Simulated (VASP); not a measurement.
## Ru: vibrations by perturbation theory with PBEsol

The system is Ru.

```
Ru
1.0
     2.69173    0.00000    0.00000
    -1.34587    2.33111    0.00000
     0.00000    0.00000    4.25165
Ru
2
Cartesian
  0.0000 1.5541 1.0629
  1.3459 0.7770 3.1887
```

```yaml
Program: VASP 6.6.1
Task: vibrations by perturbation theory
Functional: PBEsol
Potentials_or_basis: VASP PAW PBE potentials, release 64 (Ru_pv)
Cutoff: 520 eV
k_mesh: 15 × 15 × 8
Occupations: fermi-dirac, width 0.15 eV
Spin: no spin polarisation
Dipole_correction: no
Further_INCAR_settings: ALGO = Normal; EDIFF = 1e-08; IBRION = 8; NSW = 1
```

```yaml
Highest_phonon_frequency_at_Γ: 264 cm⁻¹
```

Phonon frequencies in cm⁻¹ (negative: imaginary):
```
              q point        frequencies
(0.000, 0.000, 0.000)  0 0 0 199 199 264
```

Wall time 15 min on 1 thread of Intel Xeon 8259CL, on a shared host, peak memory 0.57 GiB.

Follow-up:

The output of the VASP run above holds a warning:

```
Your highest band is occupied at some k-points! Unless you are
performing a calculation for an insulator or semiconductor, without
unoccupied bands, you have included TOO FEW BANDS!! Please increase
the parameter NBANDS in file INCAR to ensure that the highest band
is unoccupied at all k-points. It is always recommended to include
a few unoccupied bands to accelerate the convergence of
molecular-dynamics runs (even for insulators or semiconductors),
since the presence of unoccupied bands improves wavefunction
prediction and helps to suppress 'band-crossings'.
```

With 18 bands the highest one wasn't always empty. A run without an empty band can't tell whether further states should be occupied, and if they should, its results are off.

The run was repeated with this line in the INCAR, and nothing else changed:

```
NBANDS = 26
```

The warning no longer appears.

|  | first run | second run |
| --- | --- | --- |
| highest mode of the calculated cell (cm⁻¹) | 264 | 264 |

Here the values hardly move, which could only be known by checking.

Both runs used VASP 6.6.1, the later one in a build with local bug fixes. The second took 14 min on one core of an Intel Xeon Platinum 8375C, on a shared host.

Launch command:

```sh
cat potpaw_PBE.64/Ru_pv/POTCAR > POTCAR
mpirun -np 1 vasp_std > vasp.out
```
